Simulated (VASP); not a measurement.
# The defect V_Rb in Rb2PtF6 (P-3m1)

Aim: the formation energy and local structure of the defect V_Rb in Rb2PtF6 (P-3m1). The start is a computed cell from the Materials Project.

Calculated with VASP 6.6.1; PBEsol; plane waves and PAW (Rb_pv, Pt, F), in the first sound run; inputs show where later runs differ.

## (1) The host crystal

The structure is trigonal, space group P-3m1 (No. 164). The conventional cell has a = 5.925 Å, b = 5.925 Å, c = 4.766 Å, α = 90.00°, β = 90.00°, γ = 120.00°. Nearest to Rb lie 12 F at 2.93 to 3.02 Å. Nearest to Pt lie 6 F at 1.96 Å. Nearest to F lie 1 Pt at 1.96 Å and 4 Rb at 2.93 to 3.02 Å. Farther neighbours and most contacts between anions are not listed.

Coordinates:

```xyz
9
Lattice="5.9250 0.0000 0.0000 -2.9625 5.1312 0.0000 0.0000 0.0000 4.7658" Properties=species:S:1:pos:R:3 pbc="T T T"
Rb    0.0000    3.4208    3.3884
Rb    2.9625    1.7104    1.3774
Pt    0.0000    0.0000    0.0000
F     4.5010    0.8222    3.7041
F     2.9625    3.4869    3.7041
F     1.4240    0.8222    3.7041
F    -1.5385    4.3090    1.0617
F     0.0000    1.6443    1.0617
F     1.5385    4.3090    1.0617
```

## (2) The host at zero pressure

The later steps need the crystal at this functional's own lattice; a raised cutoff keeps the stress reliable while the cell changes.

The input, INCAR:

```
SYSTEM = Rb2PtF6
PREC = Normal
ENCUT = 520
EDIFF = 1E-05
NELM = 120
ISMEAR = 0
SIGMA = 0.05
LREAL = Auto
ALGO = Fast
GGA = PS
NBANDS = 42
LORBIT = 11
LWAVE = .FALSE.
LCHARG = .FALSE.
KPAR = 2
NCORE = 2
IBRION = 2
NSW = 40
ISIF = 3
EDIFFG = -0.03
POTIM = 0.4
```

The input, POSCAR:

```
Rb2PtF6
1.0
    5.9250219000      0.0000000000      0.0000000000
   -2.9625109000      5.1312194000      0.0000000000
    0.0000000000      0.0000000000      4.7658028000
Rb Pt F
2 1 6
Direct
    0.3333333300      0.6666666700      0.7109763200
    0.6666666700      0.3333333300      0.2890236800
    0.0000000000      0.0000000000      0.0000000000
    0.8397707600      0.1602292400      0.7772196800
    0.8397707600      0.6795415200      0.7772196800
    0.3204584800      0.1602292400      0.7772196800
    0.1602292400      0.8397707600      0.2227803200
    0.1602292400      0.3204584800      0.2227803200
    0.6795415200      0.8397707600      0.2227803200
```

The input, KPOINTS:

```
Automatic mesh
0
Gamma
3 3 3
0 0 0
```

The projector-augmented-wave data sets are Rb_pv, Pt and F (PBE family, release 64).

Command:

```console
mpirun -np 4 vasp_std
```

The log of the run:

```text
[banner, memory and clock lines left out]
running    4 mpi-ranks, on    1 nodes
 distrk:  each k-point on    2 cores,    2 groups
 distr:  one band on    2 cores,    1 groups

 POSCAR found type information on POSCAR RbPtF
 POSCAR found :  3 types and       9 ions
|                                                                             |
|               ----> ADVICE to this user running VASP <----                  |
|                                                                             |
|     You enforced a specific xc type in the INCAR file but a different       |
|     [... a line on the potential file left out ...]
|     I HOPE YOU KNOW WHAT YOU ARE DOING!                                     |
|                                                                             |

 LDA part: xc-table for (Slater+PW92), standard interpolation
 POSCAR, INCAR and KPOINTS ok, starting setup
 FFT: planning ... GRIDC
 FFT: planning ... GRID_SOFT
 FFT: planning ... GRID
 WAVECAR not read
 entering main loop
       N       E                     dE             d eps       ncg     rms          rms(c)
DAV:   1     0.519061307358E+03    0.51906E+03   -0.33517E+04   588   0.148E+03
DAV:   2    -0.915306017826E+01   -0.52821E+03   -0.51038E+03   738   0.367E+02
DAV:   3    -0.470711517398E+02   -0.37918E+02   -0.37735E+02   688   0.101E+02
DAV:   4    -0.474793983464E+02   -0.40825E+00   -0.40779E+00   696   0.111E+01
DAV:   5    -0.474841994099E+02   -0.48011E-02   -0.47988E-02   718   0.113E+00    0.348E+01
RMM:   6    -0.404005738108E+02    0.70836E+01   -0.28900E+01   588   0.220E+01    0.237E+01
RMM:   7    -0.400358494110E+02    0.36472E+00   -0.18133E+00   588   0.595E+00    0.115E+01
RMM:   8    -0.399713726743E+02    0.64477E-01   -0.44575E-01   588   0.361E+00    0.241E+00
RMM:   9    -0.399740242018E+02   -0.26515E-02   -0.52083E-02   588   0.107E+00    0.555E-01
RMM:  10    -0.399747585289E+02   -0.73433E-03   -0.36348E-02   588   0.826E-01    0.263E-01
RMM:  11    -0.399743690140E+02    0.38951E-03   -0.38417E-03   588   0.263E-01    0.107E-01
RMM:  12    -0.399744443867E+02   -0.75373E-04   -0.19895E-03   590   0.214E-01    0.631E-02
RMM:  13    -0.399744016243E+02    0.42762E-04   -0.35430E-04   560   0.788E-02    0.207E-02
RMM:  14    -0.399744062888E+02   -0.46645E-05   -0.88975E-05   494   0.420E-02
   1 F= -.39974406E+02 E0= -.39974406E+02  d E =-.399744E+02
 curvature:   0.00 expect dE= 0.000E+00 dE for cont linesearch  0.000E+00
 trial: gam= 0.00000 g(F)=  0.414E-02 g(S)=  0.922E-04 ort = 0.000E+00 (trialstep = 0.100E+01)
 search vector abs. value=  0.423E-02
 bond charge predicted
       N       E                     dE             d eps       ncg     rms          rms(c)
DAV:   1    -0.399767107615E+02   -0.23091E-02   -0.11644E+00   640   0.643E+00    0.749E-01
RMM:   2    -0.399775531038E+02   -0.84234E-03   -0.26458E-02   588   0.891E-01    0.371E-01
RMM:   3    -0.399774045228E+02    0.14858E-03   -0.23660E-03   588   0.295E-01    0.119E-01
RMM:   4    -0.399774150087E+02   -0.10486E-04   -0.32694E-04   586   0.101E-01    0.564E-02
RMM:   5    -0.399774063777E+02    0.86310E-05   -0.75952E-05   529   0.499E-02
   2 F= -.39977406E+02 E0= -.39977406E+02  d E =-.300009E-02
[...]
3 F= -.39977701E+02 E0= -.39977701E+02  d E =-.329496E-02
[...]
4 F= -.39979918E+02 E0= -.39979918E+02  d E =-.221686E-02
 ZBRENT: can't locate minimum, use default step
 trial-energy change:   -0.002217  1 .order   -0.002160   -0.002365   -0.001955
 step:   2.3277(harm=  3.3548)  dis= 0.00793  next Energy=   -39.984519 (dE=-0.682E-02)
 bond charge predicted
       N       E                     dE             d eps       ncg     rms          rms(c)
DAV:   1    -0.400984674339E+02   -0.11855E+00   -0.45980E+00   588   0.130E+01    0.258E+00
RMM:   2    -0.399913509132E+02    0.10712E+00   -0.35177E-01   588   0.309E+00    0.729E-01
RMM:   3    -0.399833579979E+02    0.79929E-02   -0.50244E-02   588   0.118E+00    0.312E-01
RMM:   4    -0.399830904211E+02    0.26758E-03   -0.42191E-03   588   0.339E-01    0.160E-01
RMM:   5    -0.399828511173E+02    0.23930E-03   -0.11622E-03   588   0.205E-01    0.682E-02
RMM:   6    -0.399828311438E+02    0.19974E-04   -0.18409E-04   588   0.693E-02    0.312E-02
RMM:   7    -0.399828365970E+02   -0.54532E-05   -0.12837E-04   544   0.530E-02    0.193E-02
RMM:   8    -0.399828296278E+02    0.69692E-05   -0.30425E-05   446   0.283E-02
   5 F= -.39982830E+02 E0= -.39982830E+02  d E =-.512838E-02
 curvature:  -2.78 expect dE=-0.437E-03 dE for cont linesearch -0.111E-04
 trial: gam= 0.16300 g(F)=  0.984E-04 g(S)=  0.588E-04 ort =-0.177E-03 (trialstep = 0.931E+00)
 search vector abs. value=  0.307E-03
 reached required accuracy - stopping structural energy minimisation
```

It took 49 s on 4 MPI ranks of AMD EPYC 7R43, shared host; peak memory 0.59 GiB; 3.1 min of CPU time.

Lines that name or quote the potential files are left out of all logs, and their timing lines are given in words.

OUTCAR, selected parts (step 2):

```text
ion  position               nearest neighbor table
   1  0.333  0.667  0.711-   7 2.93   8 2.93   9 2.93   6 2.98   5 2.98   4 2.98   4 2.98   6 2.98
                             5 2.98   7 3.02   8 3.02   9 3.02   3 3.69   3 3.69   3 3.69   2 3.97
   2  0.667  0.333  0.289-   4 2.93   5 2.93   6 2.93   9 2.98   8 2.98   7 2.98   7 2.98   9 2.98
                             8 2.98   4 3.02   5 3.02   6 3.02   3 3.69   3 3.69   3 3.69   1 3.97
   3  0.000  0.000  0.000-   5 1.96   8 1.96   7 1.96   4 1.96   6 1.96   9 1.96   1 3.69   2 3.69
                             1 3.69   2 3.69   2 3.69   1 3.69
   4  0.840  0.160  0.777-   3 1.96   2 2.93   1 2.98   1 2.98   2 3.02
   5  0.840  0.680  0.777-   3 1.96   2 2.93   1 2.98   1 2.98   2 3.02
   6  0.320  0.160  0.777-   3 1.96   2 2.93   1 2.98   1 2.98   2 3.02
   7  0.160  0.840  0.223-   3 1.96   1 2.93   2 2.98   2 2.98   1 3.02
   8  0.160  0.320  0.223-   3 1.96   1 2.93   2 2.98   2 2.98   1 3.02
   9  0.680  0.840  0.223-   3 1.96   1 2.93   2 2.98   2 2.98   1 3.02

  LATTYP: Found a hexagonal cell.
 ALAT       =     5.9250219000
 C/A-ratio  =     0.8043519299

 Subroutine GETGRP returns: Found 12 space group operations
 (whereof 12 operations were pure point group operations)

The static configuration has the point symmetry D_3d.

 Found      7 irreducible k-points:

   k-points           NKPTS =      7   k-points in BZ     NKDIM =      7   number of bands    NBANDS=     42

   dimension x,y,z NGX =    36 NGY =   36 NGZ =   28
   dimension x,y,z NGXF=    72 NGYF=   72 NGZF=   56

   ENCUT  =  520.0 eV  38.22 Ry    6.18 a.u.  11.02 11.02  8.86*2*pi/ulx,y,z

   NELECT =      66.0000    total number of electrons

 k-points in reciprocal lattice and weights: Automatic mesh
   0.00000000  0.00000000  0.00000000       0.037
   0.33333333 -0.00000000  0.00000000       0.222
   0.33333333  0.33333333  0.00000000       0.074
   0.00000000  0.00000000  0.33333333       0.074
   0.33333333 -0.00000000  0.33333333       0.222
   0.00000000  0.33333333  0.33333333       0.222
   0.33333333  0.33333333  0.33333333       0.148

 average (electrostatic) potential at core
       1 -13.1627       2 -13.1627       3 -76.1884       4 -79.7855       5 -79.7855
       6 -79.7855       7 -79.7855       8 -79.7855       9 -79.7855

 E-fermi :  -1.5638

 k-point     1 :       0.0000    0.0000    0.0000
  band No.  band energies     occupation
    ...
     29      -3.8818      2.00000
     30      -3.8260      2.00000
     31      -2.0825      2.00000
     32      -1.9521      2.00000
     33      -1.9521      2.00000
     34       1.0352      0.00000
     35       1.0352      0.00000
     36       3.3863      0.00000
     37       6.8946      0.00000
     38       7.5195      0.00000
    ...

 k-point     2 :       0.3333   -0.0000    0.0000
  band No.  band energies     occupation
    ...
     29      -3.9597      2.00000
     30      -3.8843      2.00000
     31      -2.0656      2.00000
     32      -1.9485      2.00000
     33      -1.8500      2.00000
     34       0.8070      0.00000
     35       1.0338      0.00000
     36       4.4772      0.00000
     37       6.5259      0.00000
     38       7.1924      0.00000
    ...

 k-point     3 :       0.3333    0.3333    0.0000
  band No.  band energies     occupation
    ...
     29      -3.9843      2.00000
     30      -3.9842      2.00000
     31      -2.0237      2.00000
     32      -1.8887      2.00000
     33      -1.8887      2.00000
     34       0.8616      0.00000
     35       0.8616      0.00000
     36       5.5134      0.00000
     37       6.4490      0.00000
     38       6.4490      0.00000
    ...

  Total       -0.0752472     -0.0752472     -0.0488339     -0.0000000      0.0000000     -0.0000000
  in kB       -0.8154230     -0.8154229     -0.5291934     -0.0000000      0.0000000     -0.0000000
  external PRESSURE =      -0.7200131 kB  Pullay stress =       0.0000000 kB

  energy-cutoff  :      520.00
  volume of cell :      147.85
      direct lattice vectors                 reciprocal lattice vectors
     5.965443950  0.000000000  0.000000000     0.167632117  0.096782448 -0.000000000
    -2.982721924  5.166225920 -0.000000000    -0.000000000  0.193564899 -0.000000000
     0.000000000  0.000000000  4.797352061    -0.000000000  0.000000000  0.208448325

 POSITION                                       TOTAL-FORCE (eV/Angst)
 -----------------------------------------------------------------------------------
      0.00000      3.44415      3.41628         0.000000      0.000000      0.015942
      2.98272      1.72208      1.38107        -0.000000     -0.000000     -0.015942
      0.00000      0.00000      4.79735         0.000000      0.000000      0.000000
      4.54376      0.82081      3.73751         0.002754     -0.001590      0.018171
      2.98272      3.52461      3.73751         0.000000      0.003180      0.018171
      1.42168      0.82081      3.73751        -0.002754     -0.001590      0.018171
     -1.56104      4.34542      1.05984        -0.002754      0.001590     -0.018171
      0.00000      1.64162      1.05984        -0.000000     -0.003180     -0.018171
      1.56104      4.34542      1.05984         0.002754      0.001590     -0.018171
 -----------------------------------------------------------------------------------
    total drift:                                0.000000     -0.000000      0.000000

  FREE ENERGIE OF THE ION-ELECTRON SYSTEM (eV)
  ---------------------------------------------------
  free  energy   TOTEN  =       -39.9828296278 eV

  energy  without entropy=      -39.9828296278  energy(sigma->0) =      -39.98282963

 reached required accuracy - stopping structural energy minimisation

 total charge
# of ion       s       p       d       tot
------------------------------------------
    1        0.039   5.999   0.057   6.094
    2        0.039   5.999   0.057   6.094
    3        0.589   0.810   7.809   9.208
    4        1.738   4.308   0.000   6.047
    5        1.738   4.308   0.000   6.047
    6        1.738   4.308   0.000   6.047
    7        1.738   4.308   0.000   6.047
    8        1.738   4.308   0.000   6.047
    9        1.738   4.308   0.000   6.047
--------------------------------------------------
tot         11.096  38.658   7.922  57.676

[... 3 further parts left out ...]
```

The gap is read on the k-mesh alone, so it is an upper bound where the band edges lie off the mesh. The PAW data sets were made with PBE, which is usual practice but a small mismatch for other functionals. The run keeps the 12 symmetry operations of its start, so it cannot find a distortion of lower symmetry.

Step by step:

```
step  energy less that of the first step (eV)  largest force (eV/Å)  pressure (GPa)  volume (Å³)
   1                                   0.0000                0.1328            0.09       144.89
   2                                  -0.0030                0.0297            0.52       145.05
   3                                  -0.0033                0.0191            0.61       145.10
   4                                  -0.0055                0.0161            0.50       145.79
   5                                  -0.0084                0.0184           -0.07       147.85
```

```
conventional cell, symmetrised  before  after  change
                         a (Å)   5.925  5.965  +0.7 %
                         b (Å)   5.925  5.965  +0.7 %
                         c (Å)   4.766  4.797  +0.7 %
              volume (Å³/atom)   16.10  16.43  +2.0 %
```

The atoms that moved most (Å, as changes of fractional coordinates times the final cell):

```csv
atom,dx,dy,dz,length
F6,-0.012,-0.007,0.009,0.017
F9,0.012,0.007,-0.009,0.017
F7,-0.012,0.007,-0.009,0.017
F4,0.012,-0.007,0.009,0.017
F8,0.000,-0.014,-0.009,0.017
F5,0.000,0.014,0.009,0.017
Rb1,0.000,0.000,0.005,0.005
Rb2,0.000,0.000,-0.005,0.005
```

Final coordinates:

```xyz
9
Lattice="5.9654 0.0000 0.0000 -2.9827 5.1662 0.0000 0.0000 0.0000 4.7974" Properties=species:S:1:pos:R:3 pbc="T T T"
Rb    0.0000    3.4442    3.4163
Rb    2.9827    1.7221    1.3811
Pt    0.0000    0.0000    0.0000
F     4.5438    0.8208    3.7375
F     2.9827    3.5246    3.7375
F     1.4217    0.8208    3.7375
F    -1.5610    4.3454    1.0598
F     0.0000    1.6416    1.0598
F     1.5610    4.3454    1.0598
```

A gap read on the k-mesh alone can miss the band edges.

Numbers from this step:

* electronic cycles: 37
* electrons: 66
* free energy (TOTEN): -39.98 eV
* Fermi energy: -1.564 eV
* labelled metallic, from the levels on this mesh: no
* gap on the k-mesh: 2.648 eV
* least direct gap on the k-mesh: 2.657 eV

The run ended after 5 ionic steps, 0.008 eV below its first step, once forces and stress met EDIFFG = -0.03.

## Correction: LASPH was left off

The input of the relaxation in step 2 doesn't set LASPH, which is off by default. Inside the PAW spheres, exchange and correlation then miss part of what the density's non-spherical shape contributes. That usually matters most for d and f shells, such as those of Pt, and VASP doesn't warn of it.

The rerun turns LASPH on. Its thresholds are tighter too, and the first input is also run with tightened thresholds, to tell their effect from the setting's. Changes to INCAR:

```diff
-EDIFF = 1E-05
+EDIFF = 1E-08
-NELM = 120
+NELM = 300
-NSW = 40
+NSW = 200
-EDIFFG = -0.03
+EDIFFG = -0.01
+LASPH = .TRUE.
```

Started by `mpirun -np 4 vasp_std`, it ends with:

```text
RMM:   8    -0.400338517941E+02    0.30156E-07   -0.18722E-07   559   0.222E-03    0.427E-04
RMM:   9    -0.400338518105E+02   -0.16457E-07   -0.24958E-08   402   0.800E-04    0.162E-04
RMM:  10    -0.400338518170E+02   -0.65202E-08   -0.39906E-09   330   0.276E-04
  16 F= -.40033852E+02 E0= -.40033852E+02  d E =-.746579E-04
 curvature:  -1.52 expect dE=-0.665E-04 dE for cont linesearch -0.826E-09
 trial: gam= 0.04034 g(F)=  0.268E-04 g(S)=  0.168E-04 ort =-0.455E-06 (trialstep = 0.444E+00)
 search vector abs. value=  0.442E-04
 reached required accuracy - stopping structural energy minimisation
```

The runs of the test:

| run | LASPH | gap (eV) | direct gap (eV) | volume (Å³/atom) | lattice constant a (Å) | wall time |
| --- | --- | --- | --- | --- | --- | --- |
| first run | off | 2.648 | 2.657 | 16.428 | 5.965 | 49 s |
| tighter thresholds | off | 2.653 | 2.662 | 16.437 | 5.966 | 98 s |
| rerun | on | 2.688 | 2.697 | 16.441 | 5.968 | 77 s |

The first run was on 4 MPI ranks of AMD EPYC 7R43 (Zen 3), shared host. The new runs used another build of VASP 6.6.1, on 4 MPI ranks of AMD EPYC (Zen 4) in a virtual machine, shared host.

The gap goes from 2.648 to 2.688 eV (+1.5 %) and the direct gap goes from 2.657 to 2.697 eV (+1.5 %). These values supersede the first ones. Other numbers and conclusions above still rest on the first settings, and may be off too.

[end of part 1 of 7]

[Lines on the potential files, build, host, timing and source positions are cut from VASP's logs without a mark.]

[Logs are printed without paths, hosts, clocks, repeated set-up lines and the standing remarks that a program may print on its own settings, such as how far it seeks lower states.]

[Hosts, paths, dates, database ids (printed as entryN), source tags and the programs' standing remarks are cut or masked in the printed files.]

[In band tables of VASP the shares of atoms and orbitals are scaled to a sum of 1 inside the atoms' spheres.]

[Runs that stopped without an error message from VASP are left out.]
